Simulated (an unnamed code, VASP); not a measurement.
# Al27N28 (start site: N_i (4-fold void)) in two plane-wave programs

One calculation is typed for both programs; each brings its own data sets. How far apart do they land? Of the first pair: The structure shown is the start of the unnamed-code relaxation below; VASP solves that cell, so the two are compared at the walk's first step.

Calculated with the unnamed code; plane waves, with VASP 6.6.1 beside it; HSE06.

## (1) Starting point

The cell holds 55 atoms: 27 Al and 28 N. Cell: a = 9.269 Å, b = 9.269 Å, c = 9.269 Å, α = 60.0°, β = 60.0°, γ = 60.0°. It derives from AlN (AlN (F-43m)). Nearest the centre at fractional (0.250, 0.917, 0.250): N55 at 0.06 Å, Al10 at 1.77 Å, Al17 at 1.80 Å, Al2 at 1.82 Å, Al11 at 1.83 Å, N43 at 2.26 Å, N29 at 2.29 Å, N28 at 2.41 Å. The cell carries charge −3.

Coordinates:

```cif
data_structure
_symmetry_space_group_name_H-M 'P 1'
_symmetry_Int_Tables_number 1
_cell_length_a 9.2690
_cell_length_b 9.2690
_cell_length_c 9.2690
_cell_angle_alpha 60.000
_cell_angle_beta 60.000
_cell_angle_gamma 60.000
_cell_volume 563.10
loop_
_atom_site_label
_atom_site_type_symbol
_atom_site_fract_x
_atom_site_fract_y
_atom_site_fract_z
_atom_site_occupancy
Al1 Al 0.99924 0.00217 0.99444 1
Al2 Al 0.00984 0.98949 0.32507 1
Al3 Al 0.00316 0.99775 0.66328 1
Al4 Al 0.99673 0.33678 0.99712 1
Al5 Al 0.99807 0.34281 0.32841 1
Al6 Al 0.00352 0.33090 0.66608 1
Al7 Al 0.99694 0.66146 0.01293 1
Al8 Al 0.99360 0.65639 0.33216 1
Al9 Al 0.99641 0.66382 0.66977 1
Al10 Al 0.32288 0.00508 0.01653 1
Al11 Al 0.34289 0.98947 0.32527 1
Al12 Al 0.33464 0.99987 0.66662 1
Al13 Al 0.33736 0.33648 0.99694 1
Al14 Al 0.33498 0.33156 0.33564 1
Al15 Al 0.33302 0.33353 0.66786 1
Al16 Al 0.33368 0.66909 0.00153 1
Al17 Al 0.32408 0.67874 0.34044 1
Al18 Al 0.33759 0.66397 0.66952 1
Al19 Al 0.67205 0.00211 0.99413 1
Al20 Al 0.66749 0.99873 0.33392 1
Al21 Al 0.66636 0.99987 0.66653 1
Al22 Al 0.66664 0.33306 0.00139 1
Al23 Al 0.66559 0.33162 0.33577 1
Al24 Al 0.66686 0.33087 0.66635 1
Al25 Al 0.66404 0.66909 0.00152 1
Al26 Al 0.68547 0.65637 0.33216 1
Al27 Al 0.66591 0.66875 0.66712 1
N28 N 0.06514 0.10061 0.06666 1
N29 N 0.07526 0.09475 0.42187 1
N30 N 0.08509 0.08150 0.74693 1
N31 N 0.08948 0.41248 0.07733 1
N32 N 0.08997 0.40726 0.42040 1
N33 N 0.08333 0.41632 0.75062 1
N34 N 0.08698 0.75441 0.07924 1
N35 N 0.06385 0.72903 0.43270 1
N36 N 0.08453 0.74686 0.75262 1
N37 N 0.43615 0.10031 0.06591 1
N38 N 0.41889 0.08173 0.41597 1
N39 N 0.41564 0.08367 0.75326 1
N40 N 0.41649 0.41986 0.08476 1
N41 N 0.41621 0.41790 0.41822 1
N42 N 0.41775 0.41646 0.75062 1
N43 N 0.42336 0.74351 0.07882 1
N44 N 0.44276 0.72877 0.43266 1
N45 N 0.41666 0.75033 0.75411 1
N46 N 0.75112 0.08293 0.08306 1
N47 N 0.75150 0.08189 0.41583 1
N48 N 0.75480 0.08159 0.74676 1
N49 N 0.74727 0.41993 0.08486 1
N50 N 0.75035 0.40763 0.42095 1
N51 N 0.75100 0.41618 0.75020 1
N52 N 0.74811 0.75450 0.07941 1
N53 N 0.74618 0.75397 0.42150 1
N54 N 0.74752 0.75009 0.75403 1
N55 N 0.24680 0.91838 0.25657 1
```

## (2) the unnamed code: relaxation, HSE06

The unnamed code runs on its PAW soft_1 files.

The two programs are compared at the cell with which this relaxation starts, whose forces are those of its first step.

input.yaml

```yaml
crystal:
  checkpoint: "../qm3_M2.relax.run"
  host: checkpoint
total_charge: -3
basis:
  ecutwfc: 420
  xc_grid: 2
hamiltonian:
  xc: hse06
  pseudopotentials: { kind: paw, paw: { folder: soft_1 } }
kpoints:
  mp_grid: { grid: [1, 1, 1], shift: [0.25, 0.25, 0.25] }
magnetization:
  spin_polarized: true
  initial_magnetization: 2
  spin_locking: { lock_magnetization: hard }
scf:
  occupations: { method: fixed }
  max_iter: 60
output:
  forces: true
  charged_corrections:
    epsilon: 4.64
    static_epsilon: 8.51
    defect_position: [0.25, 0.916667, 0.25]
relax:
  f_tol: 0.03
  max_steps: 40
  escape_saddle: false
checkpoint:
  write: "../qm3_M2.hrelax.run"
  compress: false
  write_wavefunctions: true
  write_every: 100000
```

The run is started by

```sh
$ dft run input.yaml --threads 8 --pin off --max-ram 18841MiB --backend cpu --events-out ev --progress --plain --runs-dir out
```

Numbers of over 12 decimals in the logs are rounded to 6 here.

The log of the run:

```text
Warning: kpoints.mp_grid.shift: disabling space-group detection — at a shift other than 0 and half a step a hybrid functional's run that is held to the crystal's symmetry can end above its lowest state, and by default nothing tells of it, so the full k-mesh is solved, and no spatial operation symmetrises the density, except that the density of a phonon batch's undisplaced supercell is averaged over the supercell's ow [...]
crystal.checkpoint: the structure is that of <dir>, a `relax` run, at its step 10: its result, under r2scan at a charge of -3 e; 55 atoms read, 2 with a starting moment; this deck's functional is hse06; this run starts in the magnetic order that was found there; no density is read with it (checkpoint.read); crystal.structure_sha256 for this input is
exact exchange: scf.exx.singularity resolves to wigner_seitz, which cuts the screened interaction at the faces of the exchange supercell's Wigner-Seitz cell, so that each pair interacts once, at the shortest of its separations (the periodic images that this leaves out come, for a point-like exchange hole, to about 0.030 eV on a filled level). The cut falls within the interaction's reach, and what an exchange supercel [...]
Engine: dft, aarch64-unknown-linux-gnu
Pseudopotentials: kind: paw
Pseudopotential: Al, paw, valence charge 3, recommended cutoff 420 eV (normal), soft_1/Al.paw
Pseudopotential: N, paw, valence charge 5, recommended cutoff 420 eV (normal), soft_1/N.paw
Functional definition: HSE06
  parameter a = 0.25
  parameter omega = 0.11/bohr
  exchange = pbe_x - a*pbe_x_sr(omega) + a*exact_x_sr(omega)
  correlation = pbe_c
davidson cushion auto → on  (no smearing: the cushion is to keep the highest requested band from converging to the state above it; pin scf.eigensolver.cushion to override)
Crystal: 55 atoms, lattice volume = 563.102 Å³
Basis set: ecut = 420 eV, 10969 PW (Γ), exchange–correlation on 128×128×128 points (8 copies of the dense FFT grid, shifted against one another)
Bands: 168, of which v1, the nominal top of the filled ones, is band 112 counted from 1 (111 counted from 0)
Symmetry: 1 space group operations
k-points: 1
Non-local potential: Al, projectors of the file, l = 0: 2, l = 1: 2, l = 2: 1
Non-local potential: N, projectors of the file, l = 0: 2, l = 1: 2, l = 2: 1
PAW form: soft (Blöchl's): semilocal exchange-correlation on the pseudo side does not see the compensation charge
PAW frozen core: Al, regenerated for the run's functional, and the local potential with it (the file was generated under x = pbe(κ = 0.804, μ = 0.219515), c = pbe(β = 0.066725))
PAW frozen core: N, regenerated for the run's functional, and the local potential with it (the file was generated under x = pbe(κ = 0.804, μ = 0.219515), c = pbe(β = 0.066725))
PAW one-centre angular grid: Al, 110 points (default); XC on 64 Gauss nodes
PAW one-centre angular grid: N, 110 points (default); XC on 64 Gauss nodes
Initial density: superposition of atomic densities (chi_scale 0.1, normalization cell, long waves kept (reshape's long-wave potential 0.10 eV rms))
Starting moments: Σ|m| = 2 μB on 2 of 55 sites
Initial wavefunctions: pseudopotential atomic-orbital guess
Functional: x = pbe(κ = 0.804, μ = 0.219515), c = pbe(β = 0.066725), warm-up for x = pbe(κ = 0.804, μ = 0.219515) + 0.25 (exact − pbe) at short range (hse, ω = 0.207870 Å⁻¹), c = pbe(β = 0.066725); HSE06 as pw.x's `hse` composes it (authors' and Libxc's form: `xc: wpbeh`)
iter 1 solved again at ethr=5.06e-2 eV; its pass at ethr=1.00e-1 eV (dr2=1.13e2 eV) is discarded
[...]
F (periodic)     = -25310.980829  (uncorrected; the corrections below are reported, never added to it)
  E_corr1          = +2.663250  (monopole, q²α_M/2εL)
  F Makov-Payne    = -25308.317579  (F + E_corr1; no measured alignment; for a localised charge, not one spread in a band: unchecked)
  no potential alignment in this run, which stands beside a crystal: run the host's input off dft write-host-input, and read the two finished runs by dft place-levels (neither reads a slab, a wire or a sheet, whose cell leaves a vacuum)
--- Band table (eV) ---
  k-point 0 ↑: bands = [... 108 lower, 6.3273, 7.5084, 7.7143, 7.8528, 10.4859, 11.9259, 11.9961, 12.2311, ... 36 higher]
  k-point 0 ↓: bands = [... 108 lower, 6.3711, 7.7321, 7.9145, 10.5352, 11.9520, 12.0105, 12.0876, 12.3369, ... 36 higher]
  guard bands above this table: 16 of the run's 168 bands. The solve was not asked for them (output.publish_guard_bands: true or output.eigenvalues: true publishes all)
--- Relaxed structure (2 steps of the walk, 2 accepted, 0 SCFs on fresh bases) ---
  F+E_penalty+E_count = -25310.98082910 eV   max|allowed force component| = 2.189e-2 eV/Å
  atoms:
    - { symbol: Al, position: [-0.000708178, 0.00209286, -0.00558563], spin: 0.0 }
[... 40 lines left out ...]
    - { symbol: N, position: [0.754862, 0.081570, 0.746697], spin: 0.0 }
    - { symbol: Al, position: [0.666625, 0.333096, 0.00140319], spin: 0.0 }
    - { symbol: N, position: [0.747215, 0.419994, 0.084882], spin: 0.0 }
    - { symbol: Al, position: [0.665563, 0.331646, 0.335797], spin: 0.0 }
    - { symbol: N, position: [0.750498, 0.407631, 0.420876], spin: 0.0 }
    - { symbol: Al, position: [0.666928, 0.330845, 0.666296], spin: 0.0 }
    - { symbol: N, position: [0.750996, 0.416179, 0.750204], spin: 0.0 }
    - { symbol: Al, position: [0.663831, 0.669190, 0.00163121], spin: 0.0 }
    - { symbol: N, position: [0.748205, 0.754412, 0.079458], spin: 0.0 }
    - { symbol: Al, position: [0.685220, 0.656415, 0.332213], spin: 0.0 }
    - { symbol: N, position: [0.746272, 0.753828, 0.421442], spin: 0.0 }
    - { symbol: Al, position: [0.665926, 0.668763, 0.667092], spin: 0.0 }
    - { symbol: N, position: [0.747439, 0.750116, 0.754092], spin: 0.0 }
    - { symbol: N, position: [0.246722, 0.918485, 0.256610], spin: 1.409836 }
```

It took 2.5 min on 8 threads of Arm Neoverse V1, shared host; peak memory 2.1 GiB.

## (3) VASP: single point, HSE06, start cell, pair 1

The same cell, functional and mesh now go to VASP, with its own data sets.

Lines of VASP's logs that name or quote its potential files are left out.

The run reads the wave functions of an earlier VASP run, which isn't shown here.

INCAR

```
SYSTEM = Al27N28
PREC = Accurate
ENCUT = 520
EDIFF = 1E-06
NELM = 100
ISMEAR = 0
SIGMA = 0.01
LREAL = Auto
ALGO = Normal
LHFCALC = .TRUE.
AEXX = 0.25
GGA = PE
HFSCREEN = 0.208
LASPH = .TRUE.
NELECT = 224
NBANDS = 150
ISPIN = 2
MAGMOM = 0 0 0 0 0.01 0 0.01 0.01 0 0 0 0 0 0 0 0 0 0 0 0 0 0 0 0 0 0.01 0 0 0.17 0.01 0.02 0.03 0 0.02 -0 -0 0 0 0 0 0 0 0.11 -0 0 -0 0 0 0 0.02 -0 0.02 0.02 0 0.44
PRECFOCK = Fast
LORBIT = 11
LWAVE = .FALSE.
LCHARG = .FALSE.
ISIF = 2
ISYM = 0
NUPDOWN = 2
```

POSCAR

```
Al27N28
1.0
    0.0000000000      6.5541898631      6.5541898631
    6.5541898631      0.0000000000      6.5541898631
    6.5541898631      6.5541898631      0.0000000000
Al N
27 28
Direct
    0.9992440713      0.0021676974      0.9944440883
    0.0098351591      0.9894922940      0.3250719836
    0.0031604974      0.9977529641      0.6632774745
    0.9967333873      0.3367836523      0.9971221462
    0.9980716915      0.3428102553      0.3284109165
    0.0035237765      0.3308969599      0.6660825504
    0.9969370738      0.6614594772      0.0129326434
    0.9935959286      0.6563893616      0.3321582904
    0.9964079466      0.6638249869      0.6697732430
    0.3228848331      0.0050807957      0.0165299606
    0.3428937896      0.9894658224      0.3252707115
    0.3346360947      0.9998699305      0.6666154920
    0.3373642733      0.3364845307      0.9969424902
    0.3349825144      0.3315630223      0.3356361421
    0.3330172066      0.3335310764      0.6678584373
    0.3336787682      0.6690865067      0.0015318445
    0.3240796413      0.6787388820      0.3404380323
    0.3375909222      0.6639729838      0.6695219534
    0.6720524721      0.0021083460      0.9941265815
    0.6674910388      0.9987282944      0.3339151056
    0.6663646600      0.9998650482      0.6665334071
    0.6666428790      0.3330629789      0.0013885774
    0.6655877524      0.3316213820      0.3357700259
    0.6668635775      0.3308714800      0.6663527593
    0.6640359207      0.6690905500      0.0015162057
    0.6854748022      0.6563741805      0.3321644697
    0.6659141848      0.6687459612      0.6671216567
    0.0651383327      0.1006070947      0.0666588868
    0.0752559066      0.0947455769      0.4218715902
    0.0850864884      0.0814994700      0.7469316731
    0.0894810056      0.4124798879      0.0773338140
    0.0899708450      0.4072555199      0.4204002413
    0.0833332588      0.4163246804      0.7506157287
    0.0869828326      0.7544125366      0.0792375581
    0.0638477079      0.7290269430      0.4327033637
    0.0845340174      0.7468607261      0.7526167388
    0.4361452078      0.1003065999      0.0659076879
    0.4188904437      0.0817308487      0.4159741413
    0.4156358844      0.0836659467      0.7532641872
    0.4164899182      0.4198596711      0.0847586066
    0.4162051385      0.4179031363      0.4182191174
    0.4177457561      0.4164601662      0.7506166441
    0.4233645283      0.7435136305      0.0788151565
    0.4427599079      0.7287709999      0.4326630078
    0.4166577498      0.7503287367      0.7541076934
    0.7511163245      0.0829272590      0.0830601510
    0.7515045494      0.0818930350      0.4158323999
    0.7548019821      0.0815889547      0.7467614766
    0.7472655053      0.4199336695      0.0848606787
    0.7503482662      0.4076273431      0.4209527123
    0.7509980032      0.4161799638      0.7502004981
    0.7481107662      0.7545002667      0.0794102720
    0.7461822288      0.7539726653      0.4215030473
    0.7475198464      0.7500905684      0.7540271343
    0.2468010591      0.9183751350      0.2565651950
```

KPOINTS

```
Automatic mesh
0
Gamma
1 1 1
0.25 0.25 0.25
```

The projector-augmented-wave data sets are Al and N (PBE family, release 64).

The run is started by

```sh
$ export OMP_NUM_THREADS=3
$ mpirun -np 1 vasp_std
```

The log of the run:

```text
[banner, memory and clock lines left out]
running    1 mpi-ranks, on    1 nodes
[...]
Offloading initialized ...    1 GPUs detected
[...]
LDA part: xc-table for (Slater+PW92), standard interpolation
|                                                                             |
|           W    W    AA    RRRRR   N    N  II  N    N   GGGG   !!!           |
|           W    W   A  A   R    R  NN   N  II  NN   N  G    G  !!!           |
|           W    W  A    A  R    R  N N  N  II  N N  N  G       !!!           |
|           W WW W  AAAAAA  RRRRR   N  N N  II  N  N N  G  GGG   !            |
|           WW  WW  A    A  R   R   N   NN  II  N   NN  G    G                |
|           W    W  A    A  R    R  N    N  II  N    N   GGGG   !!!           |
|                                                                             |
|     Your generating k-point grid is not commensurate with the symmetry      |
|     of the lattice. This can cause slow convergence with respect to         |
|     k-points for HF-type calculations.                                      |
[...]
|      ) and/or shift your grid to Gamma (G) (e.g. required for               |
|        hexagonal, fcc, and fcc-orthorhombic lattices).                      |
|      ) and/or set KBLOWUP = .FALSE.                                         |
|                                                                             |

 found WAVECAR, reading the header
 POSCAR, INCAR and KPOINTS ok, starting setup
[...]
reading WAVECAR
 the WAVECAR file was read successfully
 initial charge from wavefunction
 entering main loop
       N       E                     dE             d eps       ncg     rms          rms(c)
DAV:   1    -0.443248331852E+03   -0.44325E+03   -0.13160E+01  2944   0.893E+00    0.440E+01
DAV:   2    -0.444268058674E+03   -0.10197E+01   -0.22809E+00  2720   0.441E+00    0.293E+01
DAV:   3    -0.444234003771E+03    0.34055E-01   -0.78594E-01  2712   0.263E+00    0.189E+01
DAV:   4    -0.444199552254E+03    0.34452E-01   -0.14584E-01  2736   0.110E+00    0.116E+01
[...]
DAV:  11    -0.444182756420E+03    0.13797E-04   -0.17386E-05  2672   0.127E-02    0.242E-01
DAV:  12    -0.444182752175E+03    0.42447E-05   -0.72226E-06  2764   0.904E-03    0.139E-01
DAV:  13    -0.444182751189E+03    0.98588E-06   -0.27859E-06  2184   0.651E-03
   1 F= -.44418275E+03 E0= -.44418275E+03  d E =-.446334E-17  mag=     2.0026
```

Hardware: 1 × NVIDIA H100 80GB HBM3 (shared with other runs) with 1 MPI rank × 3 threads of AMD EPYC 7R13 (Zen 3), shared host.

Parts of OUTCAR (step 3):

```text
  FREE ENERGIE OF THE ION-ELECTRON SYSTEM (eV)
  ---------------------------------------------------
  free  energy   TOTEN  =      -444.1827511892 eV

  energy  without entropy=     -444.1827511892  energy(sigma->0) =     -444.18275119

 magnetization (x)
# of ion       s       p       d       tot
------------------------------------------
    1        0.001   0.002   0.000   0.003
    2       -0.002   0.002   0.000   0.001
    3        0.001   0.003   0.000   0.004
    4        0.001   0.002   0.000   0.003
    5        0.002   0.016   0.000   0.018
    6        0.001   0.003   0.000   0.004
    7        0.001   0.013   0.000   0.014
    8        0.003   0.017   0.000   0.020
    9        0.000   0.001   0.000   0.001
   10       -0.001   0.003   0.000   0.001
   11       -0.002   0.002   0.000   0.000
   12       -0.000   0.001   0.000   0.000
   13        0.001   0.002   0.000   0.003
[...]
--------------------------------------------------
tot          0.132   0.872   0.000   1.004
```

The run ends at a pressure of 13.44 GPa, with forces up to 0.17 eV/Å.

## (4) Comparison

Known differences besides the potentials themselves: exact exchange at q = 0 is treated differently, which shows on coarse meshes; VASP keeps PBE cores, the unnamed code makes them for the functional; fixed occupations in the unnamed code, narrow Gaussian smearing in VASP; the cutoff is 420 eV in the unnamed code and 520 eV in VASP (PREC = Accurate, projectors in real space); VASP takes a coarser grid for exact exchange (PRECFOCK = Fast); VASP's log warns that its k mesh lacks the lattice's symmetry, so the two programs may sample other points. Total energies have different zeros and are not compared.

Forces on 8 of the 55 atoms, those with the largest forces and the largest differences (eV/Å; atoms numbered as in POSCAR):

```tsv
atom	unnamed code x, y, z	VASP x, y, z
Al11	0.026, 0.040, 0.035	0.063, 0.110, 0.118
Al18	0.017, -0.011, -0.003	0.069, 0.058, 0.047
N29	-0.104, 0.011, -0.001	-0.132, 0.011, 0.014
N31	0.031, 0.001, 0.008	-0.044, -0.061, -0.054
N43	0.071, 0.003, 0.006	0.035, -0.080, -0.054
N50	0.013, 0.002, 0.031	-0.079, -0.086, -0.034
N52	0.002, 0.036, 0.004	-0.080, -0.027, -0.066
N55	0.041, -0.003, 0.001	0.041, -0.076, -0.078
```

The forces differ by 42 meV/Å r.m.s., which is 95.5 % of the r.m.s. force of 0.044 eV/Å (both taken over all components). VASP's last cycles still show a density residual of 1e-02, so its state may not be settled. Moments aren't recorded for both runs of this pair, so they may hold unlike magnetic states. The cell carries a charge of -3 e against a uniform background, so its pressure also hangs on how the neutralising background is counted, and in a defect's cell a gap may be the spacing between its levels.

## Correction: the electronic cycle stopped too early and VASP summed other k points than those typed

The electronic cycle of VASP's single point in step 3 ended like this:

```text
DAV:  11    -0.444182756420E+03    0.13797E-04   -0.17386E-05  2672   0.127E-02    0.242E-01
DAV:  12    -0.444182752175E+03    0.42447E-05   -0.72226E-06  2764   0.904E-03    0.139E-01
DAV:  13    -0.444182751189E+03    0.98588E-06   -0.27859E-06  2184   0.651E-03
```

It met EDIFF = 1e-06 eV while the density's residual, rms(c) in the last column, was still 0.014. EDIFF only tests the change in energy from one step to the next, and that can pause while the density is still moving.

The log of the same run has this warning:

```text
|     Your generating k-point grid is not commensurate with the symmetry      |
|     of the lattice. This can cause slow convergence with respect to         |
|     k-points for HF-type calculations.                                      |
|     Suggested SOLUTIONS:                                                    |
|      ) If not already the case, use automatic k-point generation,           |
|      ) and/or shift your grid to Gamma (G) (e.g. required for               |
|        hexagonal, fcc, and fcc-orthorhombic lattices).                      |
|      ) and/or set KBLOWUP = .FALSE.                                         |
```

KPOINTS asks for a 1×1×1 mesh shifted by a quarter step, which is 1 point. The lattice's rotations don't map that mesh onto itself, and even with ISYM = 0 VASP adds its images, so it ran on 4 points. The two programs therefore didn't have the same mesh.

The rerun has a tighter EDIFF and sets ISYM = -1, which keeps the points as typed. It starts from fresh semilocal orbitals, as the first run did. Changes to INCAR:

```diff
-EDIFF = 1E-06
+EDIFF = 1E-09
-NELM = 100
+NELM = 300
-ISYM = 0
+ISYM = -1
```

VASP rounds the bands to 160 for these ranks. Started by `mpirun -np 32 vasp_std`, it ends with:

```text
DAV:  24    -0.444800974975E+03   -0.37005E-08   -0.46720E-11   448   0.924E-05    0.854E-05
DAV:  25    -0.444800974978E+03   -0.21780E-08   -0.40099E-11   448   0.847E-05    0.543E-05
DAV:  26    -0.444800974978E+03   -0.70497E-09   -0.11221E-10   448   0.801E-05
   1 F= -.44480097E+03 E0= -.44480097E+03  d E =-.225459E-12  mag=     2.0000
```

The runs of the test:

| run | EDIFF (eV) | last rms(c) | k points | energy (eV) | gap (eV) | pressure (GPa) | largest force (eV/Å) |
| --- | --- | --- | --- | --- | --- | --- | --- |
| first run | 1e-06 | 1.4e-02 | 4 | -444.1828 | 0.000 | 13.44 | 0.173 |
| test | 1e-08 | 5.9e-05 | 1 | -444.8010 | 0.104 | 13.18 | 0.099 |
| rerun | 1e-09 | 5.4e-06 | 1 | -444.8010 | 0.104 | 13.18 | 0.099 |

The last step of the series changes these results by at most 0.0001 eV, 0.01 GPa and 0.001 eV/Å, which is about how well the rerun is converged in these settings. The warning on the mesh is gone from the rerun's log. The first run was on 1 × NVIDIA H100 80GB HBM3 (shared with other runs) with 1 MPI rank × 3 threads of AMD EPYC 7R13 (Zen 3), shared host. The new runs used another build of VASP 6.6.1, on 32 MPI ranks of AMD EPYC (Zen 3) in a virtual machine, shared host.

The energy goes from -444.1828 to -444.8010 eV, the gap goes from 0.000 to 0.104 eV and the largest force goes from 0.173 to 0.099 eV/Å (-43.0 %). Single force components change by up to 0.094 eV/Å. The rerun's values are the ones to compare with the unnamed code's, although the first run had more k points.

The r.m.s. difference from the unnamed code's forces goes from 42 to 6 meV/Å.

[end of part 1 of 2]

[Lines on the potential files, build, host, timing and source positions are cut from VASP's logs without a mark.]

[Logs are printed without paths, hosts, clocks, repeated set-up lines and the standing remarks that a program may print on its own settings, such as how far it seeks lower states.]

[Hosts, paths, dates, database ids (printed as entryN), source tags and the programs' standing remarks are cut or masked in the printed files.]

[VASP runs that did not converge can be left out without a line of their own.]
